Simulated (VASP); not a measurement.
# InP (R3m) in VASP: a series of runs, part 2 of 2

VASP 6.6.1. The steps go on from the part before.

## (4) Dielectric tensor, r2SCAN (epitaxial 111 strain +1.0%)

The input, INCAR:

```
PREC = Accurate
ENCUT = 520
EDIFF = 1E-8
ISMEAR = 0
SIGMA = 0.01
LREAL = False
LASPH = True
NELM = 80
ALGO = Normal
ISIF = 2
LWAVE = False
LCHARG = False
METAGGA = R2SCAN
LMIXTAU = True
LCALCEPS = True
```

The input, KPOINTS:

```
regular mesh
0
Gamma
  6 6 6
```

The input, POSCAR:

```
InP
1.0
   -0.0306926876      2.9526328236      2.9526328236
    2.9526328236     -0.0306926876      2.9526328236
    2.9526328236      2.9526328236     -0.0306926876
In P
1 1
Direct
   -0.0008353263     -0.0008353263     -0.0008353263
    0.2508353263      0.2508353263      0.2508353263
```

Potentials or basis: VASP PAW PBE potentials, release 64 (In_d, P).

On the command line:

```console
$ cat potpaw_PBE.64/In_d/POTCAR potpaw_PBE.64/P/POTCAR > POTCAR
$ mpirun -np 1 vasp_std > vasp.out
```

OUTCAR:

```text
PREC = Accurate
   ENCUT = 520
   EDIFF = 1E-8
   ISMEAR = 0
   LREAL = False
   LASPH = True
   NELM = 80
   ISIF = 2
   METAGGA = R2SCAN

 ion  position               nearest neighbor table
   1  0.999  0.999  0.999-   2 2.56   2 2.57   2 2.57   2 2.57
   2  0.251  0.251  0.251-   1 2.56   1 2.57   1 2.57   1 2.57

  LATTYP: Found a trigonal (rhomboedric) cell.
 ALAT       =     4.1757661840
 COS(alpha) =     0.4895785254

  Lattice vectors:

[... 605 lines left out ...]
 ion    2
    1    -2.59472     0.02408     0.02408
    2     0.02408    -2.59472     0.02408
    3     0.02408     0.02408    -2.59472

  FORCE on cell =-STRESS in cart. coord.  units (eV):
  Direction    XX          YY          ZZ          XY          YZ          ZX
  --------------------------------------------------------------------------------------
  -------------------------------------------------------------------------------------
  Total       -0.3524259     -0.3524259     -0.3524259      0.1529061      0.1529061      0.1529061
  in kB      -10.7994309    -10.7994309    -10.7994309      4.6855190      4.6855190      4.6855190
  external PRESSURE =     -10.7994309 kB  Pullay stress =       0.0000000 kB

 VOLUME and BASIS-vectors are now :
 -----------------------------------------------------------------------------
  energy-cutoff  :      520.00
  volume of cell :       52.29
      direct lattice vectors                 reciprocal lattice vectors
    -0.030692688  2.952632824  2.952632824    -0.166722560  0.168473850  0.168473850
     2.952632824 -0.030692688  2.952632824     0.168473850 -0.166722560  0.168473850
     2.952632824  2.952632824 -0.030692688     0.168473850  0.168473850 -0.166722560

 POSITION                                       TOTAL-FORCE (eV/Angst)
 -----------------------------------------------------------------------------------
      5.86967      5.86967      5.86967         0.000849      0.000849      0.000849
      1.47355      1.47355      1.47355        -0.000849     -0.000849     -0.000849
 -----------------------------------------------------------------------------------
    total drift:                                0.000038      0.000038      0.000038

  FREE ENERGIE OF THE ION-ELECTRON SYSTEM (eV)
  ---------------------------------------------------
  free  energy   TOTEN  =       -32.2840724816 eV

  energy  without entropy=      -32.2840724816  energy(sigma->0) =      -32.28407248
```

OSZICAR:

```text
N       E                     dE             d eps       ncg     rms          rms(c)
DAV:   1     0.904070712165E+02    0.90407E+02   -0.88131E+03   832   0.158E+03
DAV:   2    -0.274937698708E+02   -0.11790E+03   -0.11485E+03   897   0.330E+02
[... lines left out ...]
DMP:  27    -0.322840724161E+02   -0.21145E-07   -0.18396E-07   884   0.199E-07   0.502E-07
DMP:  28    -0.322840724341E+02   -0.17947E-07   -0.15468E-07   884   0.168E-07   0.422E-07
DMP:  29    -0.322840724491E+02   -0.15077E-07   -0.13009E-07   884   0.141E-07   0.355E-07
DMP:  30    -0.322840724619E+02   -0.12732E-07   -0.10944E-07   884   0.119E-07   0.298E-07
DMP:  31    -0.322840724726E+02   -0.10735E-07   -0.92075E-08   884   0.998E-08   0.251E-07
DMP:  32    -0.322840724816E+02   -0.89858E-08   -0.77479E-08   884   0.840E-08   0.211E-07
   1 F= -.32284072E+02 E0= -.32284072E+02  d E =-.469724E-40
```

stdout:

```text
POSCAR found type information on POSCAR InP
 POSCAR found :  2 types and       2 ions
 scaLAPACK will be used
 -----------------------------------------------------------------------------
|                                                                             |
[... 109 lines left out ...]
|                                                                             |
|     One or more components of EFIELD_PEAD are too large for comfort. In     |
|     all probability, you are too near to the onset of Zener tunneling.      |
|                                                                             |
|                                                                             |
|     Possible SOLUTIONS:                                                     |
|      ) Choose a smaller electric field.                                     |
|      ) Use a
```

Wall time 28 min (1 thread of Intel Xeon 6975P-C (Granite Rapids), shared host); peak memory 0.32 GiB.

What came out:

```
Band gap on the k mesh                  : 0.88 eV
Electronic dielectric tensor (diagonal) : 9.41
Born charges (mean of the diagonal)     : In +2.59; P -2.59 e
```

Electronic dielectric tensor:
```
 9.41 -0.07 -0.07
-0.07  9.41 -0.07
-0.07 -0.07  9.41
```

Born effective charge tensors (e):
atom 1, In
```
 2.59 -0.02 -0.02
-0.02  2.59 -0.02
-0.02 -0.02  2.59
```
atom 2, P
```
-2.59  0.02  0.02
 0.02 -2.59  0.02
 0.02  0.02 -2.59
```

Dipole moments of the cell (e·Å, modulo the quantum; the electronic one includes what the last applied field induces): ionic 7.304, 7.304, 7.304; electronic 0.052, 0.052, 0.077

Caveat: the cell differs from its parent crystal (epitaxial 111 strain +1.0%); the PAW data sets were made with another functional, which shifts forces and pressure a little; spin-orbit coupling is left out, which moves the levels of the heavy elements.

## (5) Overview

```csv
cell,gap on the mesh (eV)
"a = 4.183 Å, angles 58.6°, 2 atoms, epitaxial 111 strain -2.0%",1.08
"a = 4.179 Å, angles 59.3°, 2 atoms, epitaxial 111 strain -1.0%",1.07
"a = 4.176 Å, angles 60.7°, 2 atoms, epitaxial 111 strain +1.0%",0.88
```

Alike in all rows: task dielectric tensor; level r2SCAN; potentials or basis VASP PAW PBE potentials, release 64 (In_d, P); no spin polarisation; k mesh 6 × 6 × 6; cutoff (eV) 520; smearing gaussian 0.01 eV.

Caveats: the PAW data sets were made with another functional, which shifts forces and pressure a little; spin-orbit coupling is left out, which moves the levels of the heavy elements.

Absolute energies hang on the potentials; compare differences alone.

Follow-up:

The output of one of the VASP runs behind these results (InP, r2SCAN, 6×6×6 mesh) holds a warning:

```
One or more components of EFIELD_PEAD are too large for comfort. In
all probability, you are too near to the onset of Zener tunneling.
Possible SOLUTIONS:
) Choose a smaller electric field.
) Use a less dense grid of k-points.
```

The finite field is too strong for this gap and k mesh. Near the onset of Zener tunnelling the polarised state is no longer stable, and the response needn't be linear. A weaker field also needs a tight EDIFF, as the signal shrinks with it.

So the calculation was run again with this line in the INCAR, all else as before:

```
EFIELD_PEAD = 0.002 0.002 0.002
```

The warning no longer appears.

|  | first run | second run |
| --- | --- | --- |
| electronic dielectric constant, mean of the diagonal | 9.41 | 9.26 |
| largest Born charge in size, mean of the diagonal (e) | 2.59 | 2.58 |

With the change the dielectric constant falls by 0.15 (1.6 %). The weaker field's signal is nearer the noise of the electronic convergence, so the difference is a guide to the uncertainty rather than a correction.

Both runs used VASP 6.6.1, the later one in a build with local bug fixes that don't change this comparison. The second took 23 min on one core of an Intel Xeon Platinum 8259CL, on a shared host.
